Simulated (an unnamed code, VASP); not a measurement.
## Cross-check of W2C between VASP and the unnamed code

Wanted: the spread between two codes on one cell, functional and k mesh. The cell is taken from a series of runs on this material, whose earlier steps may have relaxed, scaled, displaced or heated it; both programs get it as it stands.

Calculated with the unnamed code; plane waves, with VASP 6.6.1 beside it; PBE.

## (1) The starting structure

The cell holds 3 atoms: 1 C and 2 W. Its edges and angles: a = 2.845 Å, b = 2.845 Å, c = 28.600 Å, α = 90.0°, β = 90.0°, γ = 120.0°. Vacuum lies along c.

## (2) VASP: zone-centre phonons, PBE

Second derivatives magnify differences that forces hide, and they need a tight electronic threshold.

Lines of VASP's logs that name or quote its potential files are left out.

The input, INCAR:

```
SYSTEM = W2C
PREC = Accurate
ENCUT = 600
EDIFF = 1E-08
NELM = 120
ISMEAR = 1
SIGMA = 0.2
LREAL = .FALSE.
ALGO = Normal
GGA = PE
NBANDS = 14
LASPH = .TRUE.
LORBIT = 11
LWAVE = .FALSE.
LCHARG = .FALSE.
ISIF = 2
LDIPOL = .TRUE.
IDIPOL = 3
DIPOL = 0.5 0.5 0.35
LVHAR = .TRUE.
IBRION = 8
GGA_COMPAT = .FALSE.
NELMDL = -8
KPAR = 2
```

The input, POSCAR:

```
W2C
1.0
    2.8451890404      0.0000000000      0.0000000000
   -1.4225945202      2.4640059875      0.0000000000
    0.0000000000      0.0000000000     28.6000000000
C W
1 2
Direct
    0.0000000000      0.0000000000      0.3496503497
    0.3333333333      0.6666666667      0.3966510900
    0.6666666667      0.3333333333      0.3026496094
```

The input, KPOINTS:

```
Automatic mesh
0
Gamma
18 18 1
0 0 0
```

PAW data sets: C and W (PBE family, release 64).

Launch:

```console
$ mpirun -np 2 vasp_std
```

Numbers of over 12 decimals in the logs are rounded to 6 here.

Log:

```text
[banner, memory and clock lines left out]
running    2 mpi-ranks, on    1 nodes
 distrk:  each k-point on    1 cores,    2 groups
 distr:  one band on    1 cores,    1 groups

 POSCAR found type information on POSCAR C W
 POSCAR found :  2 types and       3 ions
 LDA part: xc-table for (Slater+PW92), standard interpolation
 POSCAR, INCAR and KPOINTS ok, starting setup
 FFT: planning ... GRIDC
 FFT: planning ... GRID_SOFT
 FFT: planning ... GRID
 WAVECAR not read
 entering main loop
       N       E                     dE             d eps       ncg     rms          rms(c)
DAV:   1     0.106842206338E+03    0.10684E+03   -0.56141E+03  1036   0.921E+02
DAV:   2    -0.230333171480E+02   -0.12988E+03   -0.12285E+03  1856   0.181E+02
DAV:   3    -0.362773716005E+02   -0.13244E+02   -0.12814E+02  1438   0.680E+01
DAV:   4    -0.367333636663E+02   -0.45599E+00   -0.45047E+00  1496   0.145E+01
DAV:   5    -0.367465787578E+02   -0.13215E-01   -0.13193E-01  1444   0.216E+00
DAV:   6    -0.367471084949E+02   -0.52974E-03   -0.52959E-03  1614   0.384E-01
DAV:   7    -0.367471207356E+02   -0.12241E-04   -0.12241E-04  1476   0.447E-02
DAV:   8    -0.367471209088E+02   -0.17316E-06   -0.17279E-06  1600   0.483E-03    0.371E+01
DAV:   9    -0.324573816241E+02    0.42897E+01   -0.18958E+01  1410   0.262E+01    0.132E+01
DAV:  10    -0.321824851336E+02    0.27490E+00   -0.18567E+00  1178   0.993E+00    0.681E+00
DAV:  11    -0.321341368153E+02    0.48348E-01   -0.23260E-01  1432   0.362E+00    0.897E-01
DAV:  12    -0.321263818253E+02    0.77550E-02   -0.31517E-02  1448   0.110E+00    0.274E-01
DAV:  13    -0.321253271287E+02    0.10547E-02   -0.46436E-03  1464   0.473E-01    0.109E-01
DAV:  14    -0.321252046052E+02    0.12252E-03   -0.20821E-04  1516   0.110E-01    0.590E-02
[...]
DAV:  21    -0.321255169533E+02   -0.11370E-04   -0.81406E-07  1318   0.301E-03    0.119E-03
DAV:  22    -0.321255246371E+02   -0.76838E-05   -0.27535E-07  1284   0.132E-03    0.535E-04
DAV:  23    -0.321255280072E+02   -0.33700E-05   -0.10410E-07  1182   0.778E-04    0.263E-04
DAV:  24    -0.321255294489E+02   -0.14417E-05   -0.38910E-08  1244   0.581E-04    0.140E-04
DAV:  25    -0.321255296285E+02   -0.17964E-06   -0.24514E-09  1112   0.229E-04    0.780E-05
DAV:  26    -0.321255297973E+02   -0.16881E-06   -0.29411E-09   972   0.160E-04    0.382E-05
DAV:  27    -0.321255298394E+02   -0.42039E-07   -0.94344E-10   982   0.827E-05    0.982E-06
DAV:  28    -0.321255298451E+02   -0.57412E-08   -0.98266E-11   902   0.360E-05
   1 F= -.32125530E+02 E0= -.32124484E+02  d E =-.313854E-02
 Linear response reoptimize wavefunctions to high precision
DAV:   1    -0.321255298476E+02   -0.24888E-08   -0.49511E-11   968   0.247E-05
DAV:   2    -0.321255298476E+02   -0.43656E-10    0.96658E-12   848   0.103E-05
 Linear response DOF=           4
 Linear response progress:
  Degree of freedom:   1/  4
       N       E                     dE             d eps       ncg     rms          rms(c)
RMM:   1    -0.119865596191E+00   -0.11987E+00    0.60228E-02  6219   0.203E+00
RMM:   2    -0.117942125795E+00    0.19235E-02   -0.42251E-03  4104   0.519E-01    0.261E-01
RMM:   3    -0.118220912637E+00   -0.27879E-03   -0.88385E-04  4003   0.183E-01    0.139E-01
RMM:   4    -0.119333858415E+00   -0.11129E-02   -0.80131E-04  3896   0.160E-01    0.240E-02
RMM:   5    -0.119170340396E+00    0.16352E-03   -0.37416E-05  4193   0.415E-02    0.221E-03
RMM:   6    -0.119194008398E+00   -0.23668E-04   -0.31003E-06  4532   0.840E-03    0.128E-03
RMM:   7    -0.119180033315E+00    0.13975E-04   -0.23458E-07  4292   0.293E-03    0.399E-04
RMM:   8    -0.119185207243E+00   -0.51739E-05    0.14994E-07  4425   0.103E-03    0.138E-04
RMM:   9    -0.119184098216E+00    0.11090E-05    0.53574E-08  4543   0.352E-04    0.128E-05
RMM:  10    -0.119184153371E+00   -0.55156E-07    0.26886E-08  4834   0.919E-05    0.838E-06
RMM:  11    -0.119184103613E+00    0.49759E-07    0.18907E-08  4514   0.303E-05    0.261E-06
RMM:  12    -0.119184137361E+00   -0.33749E-07   -0.20741E-09  4716   0.101E-05    0.835E-07
RMM:  13    -0.119184136563E+00    0.79819E-09   -0.11171E-09  3972   0.384E-06    0.300E-07
 first order change of Fermi-energy   0.94636E-03
 force on displaced ion       1 direction 1 : -14.629   0.000   0.000
 Linear response progress:
  Degree of freedom:   2/  4
       N       E                     dE             d eps       ncg     rms          rms(c)
RMM:   1    -0.152762727787E+00   -0.15276E+00    0.46573E-02  2668   0.226E+00
RMM:   2    -0.151538961499E+00    0.12238E-02   -0.59262E-03  1662   0.590E-01    0.700E-01
RMM:   3    -0.175197080706E+00   -0.23658E-01   -0.46383E-02  2091   0.865E-01    0.682E-01
RMM:   4    -0.145812828800E+00    0.29384E-01   -0.29723E-02  1992   0.726E-01    0.443E-01
RMM:   5    -0.144600248425E+00    0.12126E-02   -0.13979E-03  1547   0.191E-01    0.108E-01
RMM:   6    -0.144207812433E+00    0.39244E-03   -0.37343E-04  1708   0.971E-02    0.674E-03
RMM:   7    -0.144194664806E+00    0.13148E-04   -0.81252E-06  1724   0.152E-02    0.439E-03
RMM:   8    -0.144182782590E+00    0.11882E-04   -0.39139E-06  1678   0.818E-03    0.188E-03
RMM:   9    -0.144192486290E+00   -0.97037E-05   -0.51051E-07  1821   0.218E-03    0.131E-03
RMM:  10    -0.144212975854E+00   -0.20490E-04   -0.20281E-06  1749   0.355E-03    0.673E-04
RMM:  11    -0.144215063274E+00   -0.20874E-05   -0.42111E-07  1819   0.114E-03    0.312E-04
RMM:  12    -0.144211435883E+00    0.36274E-05   -0.10677E-06  1907   0.159E-03    0.263E-04
RMM:  13    -0.144210145354E+00    0.12905E-05   -0.10662E-07  1811   0.597E-04    0.131E-04
RMM:  14    -0.144209134153E+00    0.10112E-05    0.65471E-08  1925   0.472E-04    0.548E-05
RMM:  15    -0.144208399745E+00    0.73441E-06   -0.10344E-07  1809   0.216E-04    0.171E-05
RMM:  16    -0.144208185087E+00    0.21466E-06   -0.25560E-08  1868   0.127E-04    0.151E-05
RMM:  17    -0.144208247538E+00   -0.62452E-07    0.28988E-09  1876   0.485E-05    0.864E-06
RMM:  18    -0.144208432273E+00   -0.18473E-06   -0.87228E-10  1799   0.389E-05    0.122E-05
RMM:  19    -0.144208568669E+00   -0.13640E-06   -0.74240E-09  1728   0.184E-05    0.533E-06
RMM:  20    -0.144208838517E+00   -0.26985E-06   -0.18708E-09  1735   0.194E-05    0.293E-06
RMM:  21    -0.144208892668E+00   -0.54152E-07   -0.38542E-09  1767   0.559E-06    0.111E-06
RMM:  22    -0.144208926937E+00   -0.34269E-07    0.86622E-10  1593   0.435E-06    0.313E-07
RMM:  23    -0.144208931587E+00   -0.46498E-08   -0.16488E-09  1392   0.249E-06    0.177E-07
 first order change of Fermi-energy  -0.28757E-01
 force on displaced ion       1 direction 3 :   0.000   0.000 -18.910
 Linear response progress:
  Degree of freedom:   3/  4
       N       E                     dE             d eps       ncg     rms          rms(c)
RMM:   1    -0.110266155050E+00   -0.11027E+00   -0.98388E-02  8073   0.196E+00
RMM:   2    -0.108076189203E+00    0.21900E-02   -0.31759E-03  7059   0.363E-01    0.198E-01
RMM:   3    -0.107011221924E+00    0.10650E-02   -0.52265E-04  7351   0.132E-01    0.118E-01
RMM:   4    -0.106424272196E+00    0.58695E-03   -0.60576E-04  7304   0.149E-01    0.198E-02
RMM:   5    -0.106440506756E+00   -0.16235E-04   -0.11813E-05  8157   0.193E-02    0.304E-03
RMM:   6    -0.106441253707E+00   -0.74695E-06   -0.91226E-07  7972   0.429E-03    0.115E-03
RMM:   7    -0.106440782410E+00    0.47130E-06   -0.90368E-08  8271   0.162E-03    0.790E-04
RMM:   8    -0.106439070918E+00    0.17115E-05    0.57975E-08  7907   0.813E-04    0.183E-04
RMM:   9    -0.106438379469E+00    0.69145E-06    0.54342E-08  8492   0.284E-04    0.511E-05
RMM:  10    -0.106438350782E+00    0.28687E-07   -0.12217E-10  8195   0.109E-04    0.126E-05
RMM:  11    -0.106438381714E+00   -0.30933E-07    0.20968E-08  8766   0.313E-05    0.602E-06
RMM:  12    -0.106438404268E+00   -0.22553E-07    0.15737E-08  7905   0.139E-05    0.137E-06
RMM:  13    -0.106438407362E+00   -0.30939E-08    0.33308E-09  8234   0.510E-06    0.490E-07
 first order change of Fermi-energy   0.38337E-03
 force on displaced ion       2 direction 1 :  -6.836   0.002   0.000
 Linear response progress:
  Degree of freedom:   4/  4
       N       E                     dE             d eps       ncg     rms          rms(c)
RMM:   1    -0.180095016912E+00   -0.18010E+00    0.30986E-02  2761   0.269E+00
RMM:   2    -0.172822811209E+00    0.72722E-02   -0.12950E-02  1639   0.942E-01    0.686E-01
RMM:   3    -0.261970166225E+00   -0.89147E-01   -0.15127E-01  2166   0.156E+00    0.141E+00
RMM:   4    -0.148845556757E+00    0.11312E+00   -0.55941E-02  1905   0.101E+00    0.298E-01
RMM:   5    -0.149055242328E+00   -0.20969E-03   -0.22292E-03  1795   0.230E-01    0.874E-02
RMM:   6    -0.149280441610E+00   -0.22520E-03   -0.99875E-05  1699   0.582E-02    0.177E-02
RMM:   7    -0.149347099921E+00   -0.66658E-04   -0.91798E-06  1751   0.187E-02    0.704E-03
RMM:   8    -0.149396840258E+00   -0.49740E-04   -0.35405E-06  1783   0.845E-03    0.399E-03
RMM:   9    -0.149427434579E+00   -0.30594E-04   -0.14107E-06  1777   0.436E-03    0.183E-03
RMM:  10    -0.149461175131E+00   -0.33741E-04   -0.93664E-07  1812   0.329E-03    0.798E-04
RMM:  11    -0.149470660148E+00   -0.94850E-05   -0.63981E-07  1933   0.218E-03    0.512E-04
RMM:  12    -0.149478770614E+00   -0.81105E-05   -0.50764E-07  1871   0.164E-03    0.248E-04
RMM:  13    -0.149474002422E+00    0.47682E-05   -0.46714E-07  1959   0.113E-03    0.124E-04
RMM:  14    -0.149471522875E+00    0.24795E-05   -0.69519E-08  1896   0.512E-04    0.625E-05
RMM:  15    -0.149470170225E+00    0.13527E-05   -0.86632E-08  1887   0.338E-04    0.372E-05
RMM:  16    -0.149469602346E+00    0.56788E-06    0.95250E-08  1845   0.155E-04    0.173E-05
RMM:  17    -0.149469715567E+00   -0.11322E-06    0.87380E-09  1855   0.567E-05    0.113E-05
RMM:  18    -0.149470077502E+00   -0.36194E-06    0.37315E-09  1793   0.509E-05    0.927E-06
RMM:  19    -0.149470316091E+00   -0.23859E-06    0.29384E-09  1870   0.208E-05    0.779E-06
RMM:  20    -0.149470766330E+00   -0.45024E-06   -0.58601E-10  1787   0.208E-05    0.381E-06
RMM:  21    -0.149470963155E+00   -0.19683E-06    0.17729E-09  1830   0.970E-06    0.136E-06
RMM:  22    -0.149471044461E+00   -0.81305E-07    0.77887E-10  1629   0.610E-06    0.103E-06
RMM:  23    -0.149471054551E+00   -0.10091E-07   -0.59823E-10  1574   0.330E-06    0.325E-07
RMM:  24    -0.149471058420E+00   -0.38683E-08   -0.93946E-10  1044   0.213E-06    0.158E-07
 first order change of Fermi-energy   0.35578E+00
 force on displaced ion       2 direction 3 :  -0.000  -0.000 -18.622
 Linear response finished
```

Hardware: 2 MPI ranks of Intel Xeon Platinum 8488C (Sapphire Rapids), shared host.

Parts of OUTCAR (step 2):

```text
ion  position               nearest neighbor table
   1  0.000  0.000  0.350-   2 2.12   3 2.12   2 2.12   3 2.12   3 2.12   2 2.12
   2  0.333  0.667  0.397-   1 2.12   1 2.12   1 2.12   3 3.15   3 3.15   3 3.15
   3  0.667  0.333  0.303-   1 2.12   1 2.12   1 2.12   2 3.15   2 3.15   2 3.15

  LATTYP: Found a hexagonal cell.
 ALAT       =     2.8451890404
 C/A-ratio  =    10.0520561530

 Subroutine GETGRP returns: Found 12 space group operations
 (whereof  6 operations were pure point group operations)

The static configuration has the point symmetry C_3v.
 The point group associated with its full space group is D_3d.

 Found     37 irreducible k-points:

   k-points           NKPTS =     37   k-points in BZ     NKDIM =     37   number of bands    NBANDS=     14

   dimension x,y,z NGX =    24 NGY =   24 NGZ =  240
   dimension x,y,z NGXF=    48 NGYF=   48 NGZF=  480

   ENCUT  =  600.0 eV  44.10 Ry    6.64 a.u.   5.68  5.68 57.12*2*pi/ulx,y,z

   NELECT =      16.0000    total number of electrons

 k-points in reciprocal lattice and weights: Automatic mesh
   0.00000000  0.00000000  0.00000000       0.003
   0.05555556 -0.00000000  0.00000000       0.019
   0.11111111 -0.00000000  0.00000000       0.019
   0.16666667  0.00000000  0.00000000       0.019
   0.22222222  0.00000000  0.00000000       0.019
   0.27777778  0.00000000  0.00000000       0.019
   0.33333333  0.00000000  0.00000000       0.019
   0.38888889  0.00000000  0.00000000       0.019
   0.44444444  0.00000000  0.00000000       0.019
[...]
0.33333333  0.27777778  0.00000000       0.037
   0.33333333  0.33333333  0.00000000       0.006

 dipolmoment           0.000000      0.000000      0.000000 electrons x Angstroem

 average (electrostatic) potential at core
       1 -58.1109       2 -48.5587       3 -48.5587

  Total        1.0649707      1.0649707     -0.0555412      0.0000000      0.0000000      0.0000000
  in kB        8.5099953      8.5099953     -0.4438197      0.0000000      0.0000000      0.0000000
  external PRESSURE =       5.5253903 kB  Pullay stress =       0.0000000 kB

  energy-cutoff  :      600.00
  volume of cell :      200.50
      direct lattice vectors                 reciprocal lattice vectors
     2.845189040  0.000000000  0.000000000     0.351470495  0.202921585  0.000000000
    -1.422594520  2.464005988  0.000000000     0.000000000  0.405843170  0.000000000
     0.000000000  0.000000000 28.600000000     0.000000000  0.000000000  0.034965035

 POSITION                                       TOTAL-FORCE (eV/Angst)
 -----------------------------------------------------------------------------------
      0.00000      0.00000     10.00000        -0.000000     -0.000000      0.000000
     -0.00000      1.64267     11.34422         0.000000     -0.000000     -0.011703
      1.42259      0.82134      8.65578        -0.000000      0.000000      0.011703
 -----------------------------------------------------------------------------------
    total drift:                                0.000000     -0.000000      0.000002

 Eigenvectors and eigenvalues of the dynamical matrix
 ----------------------------------------------------

   1 f  =   20.280659 THz   127.427138 2PiTHz  676.489961 cm-1    83.874028 meV
             X         Y         Z           dx          dy          dz
      0.000000  0.000000 10.000000     0.000000    0.000000    0.967408
     -0.000000  1.642671 11.344221    -0.000000   -0.000000   -0.179056
      1.422595  0.821335  8.655779    -0.000000   -0.000000   -0.179056

   2 f  =   17.532550 THz   110.160263 2PiTHz  584.822930 cm-1    72.508770 meV
             X         Y         Z           dx          dy          dz
      0.000000  0.000000 10.000000    -0.984058   -0.000000    0.000000
     -0.000000  1.642671 11.344221     0.125757    0.000000    0.000000
      1.422595  0.821335  8.655779     0.125757    0.000000   -0.000000

   3 f  =   17.532550 THz   110.160263 2PiTHz  584.822930 cm-1    72.508770 meV
             X         Y         Z           dx          dy          dz
      0.000000  0.000000 10.000000    -0.000000    0.984058   -0.000000
     -0.000000  1.642671 11.344221     0.000000   -0.125757    0.000000
      1.422595  0.821335  8.655779     0.000000   -0.125757    0.000000

   4 f  =    5.043685 THz    31.690409 2PiTHz  168.239233 cm-1    20.858997 meV
             X         Y         Z           dx          dy          dz
      0.000000  0.000000 10.000000    -0.000000   -0.000000   -0.000000
     -0.000000  1.642671 11.344221     0.000000    0.000000   -0.707107
      1.422595  0.821335  8.655779    -0.000000   -0.000000    0.707107

   5 f  =    2.907156 THz    18.266198 2PiTHz   96.972276 cm-1    12.023024 meV
             X         Y         Z           dx          dy          dz
      0.000000  0.000000 10.000000     0.000000    0.000000   -0.000000
     -0.000000  1.642671 11.344221     0.707107    0.000065   -0.000000
      1.422595  0.821335  8.655779    -0.707107   -0.000065   -0.000000

   6 f  =    2.907156 THz    18.266198 2PiTHz   96.972276 cm-1    12.023024 meV
             X         Y         Z           dx          dy          dz
      0.000000  0.000000 10.000000     0.000000    0.000000    0.000000
     -0.000000  1.642671 11.344221    -0.000065    0.707107    0.000000
      1.422595  0.821335  8.655779     0.000065   -0.707107    0.000000

   7 f/i=    0.000125 THz     0.000783 2PiTHz    0.004154 cm-1     0.000515 meV
             X         Y         Z           dx          dy          dz
      0.000000  0.000000 10.000000    -0.176100   -0.024867   -0.000000
     -0.000000  1.642671 11.344221    -0.688999   -0.097295   -0.000000
      1.422595  0.821335  8.655779    -0.688999   -0.097295   -0.000000

   8 f/i=    0.000125 THz     0.000783 2PiTHz    0.004154 cm-1     0.000515 meV
             X         Y         Z           dx          dy          dz
      0.000000  0.000000 10.000000    -0.024867    0.176100   -0.000000
     -0.000000  1.642671 11.344221    -0.097295    0.688999   -0.000000
      1.422595  0.821335  8.655779    -0.097295    0.688999   -0.000000

   9 f/i=    1.568911 THz     9.857756 2PiTHz   52.333225 cm-1     6.488490 meV
             X         Y         Z           dx          dy          dz
      0.000000  0.000000 10.000000     0.000000   -0.000000   -0.253224
     -0.000000  1.642671 11.344221     0.000000   -0.000000   -0.684061
      1.422595  0.821335  8.655779     0.000000   -0.000000   -0.684061

 ELASTIC MODULI CONTR FROM IONIC RELAXATION (kBar)
 Direction    XX          YY          ZZ          XY          YZ          ZX
 --------------------------------------------------------------------------------
 XX        -356.2553   -144.1342   -371.2514      0.0000     99.7603     -0.0000
 YY        -144.1342   -356.2553   -371.2514     -0.0000    -99.7603      0.0000
 ZZ        -371.2514   -371.2514   -550.8812     -0.0000     -0.0000      0.0000
 XY           0.0000     -0.0000     -0.0000   -106.0606     -0.0000    112.8780
 YZ          99.7603    -99.7603     -0.0000     -0.0000    -93.8343      0.0000
 ZX          -0.0000      0.0000      0.0000    112.8780      0.0000   -120.1336
 --------------------------------------------------------------------------------

 vacuum level on the upper side and lower side of the slab         2.529         2.529
```

Energies printed during the response cycles are not total energies of the cell. The data set W keeps the semicore shell frozen, which is cheaper and a little less accurate.

## Going back: the dipole correction in a response run

The input of VASP's phonon run in step 2 combines linear response (IBRION = 8) with the dipole correction (LDIPOL). VASP doesn't warn of that, but in this version the combination can spoil the modes that move atoms along the normal. The modes show it: a free slab can be moved in any direction at no cost, so three of them must be zero, yet only two lie within 10 cm⁻¹ of zero.

The rerun leaves the dipole correction out. Changes to INCAR:

```diff
-LDIPOL = .TRUE.
-IDIPOL = 3
-DIPOL = 0.5 0.5 0.35
-LVHAR = .TRUE.
-KPAR = 2
+KPAR = 4
```

KPAR shares the k points among the ranks. The runs side by side:

| run | LDIPOL |
| --- | --- |
| first run | on |
| rerun | off |
| finite displacements | on |

The modes in cm⁻¹, with imaginary ones negative and each column sorted, so that a row need not be the same vibration throughout:

| no. | first run | rerun | finite displacements |
| --- | --- | --- | --- |
| 1 | -52.3 | -0.1 | 0.0 |
| 2 | 0.0 | 0.0 | 0.0 |
| 3 | 0.0 | 0.0 | 0.0 |
| 4 | 97.0 | 97.0 | 97.0 |
| 5 | 97.0 | 97.0 | 97.0 |
| 6 | 168.2 | 168.3 | 168.3 |
| 7 | 584.8 | 584.8 | 584.7 |
| 8 | 584.8 | 584.8 | 584.7 |
| 9 | 676.5 | 736.9 | 736.9 |

Finite displacements (IBRION = 6) are an independent check, and do work with the dipole correction. Row by row, the rerun and that check differ by at most 0.1 cm⁻¹. The first run was on 2 MPI ranks of Intel Xeon Platinum 8488C (Sapphire Rapids), shared host. The new runs used another build of VASP 6.6.1, on 4 MPI ranks of AMD EPYC (Zen 3) in a virtual machine, shared host.

Row by row, the first run and the rerun differ most at no. 1 (-52.3 against -0.1 cm⁻¹) and no. 9 (676.5 against 736.9 cm⁻¹). The new values replace the first ones. The other numbers above are still those of the first settings.

(Continued in part 2 of 2.)

[Lines on the potential files, build, host, timing and source positions are cut from VASP's logs without a mark.]

[Logs are printed without paths, hosts, clocks, repeated set-up lines and the standing remarks that a program may print on its own settings, such as how far it seeks lower states.]

[Hosts, paths, dates, database ids (printed as entryN), source tags and the programs' standing remarks are cut or masked in the printed files.]

[VASP runs that did not converge can be left out without a line of their own.]
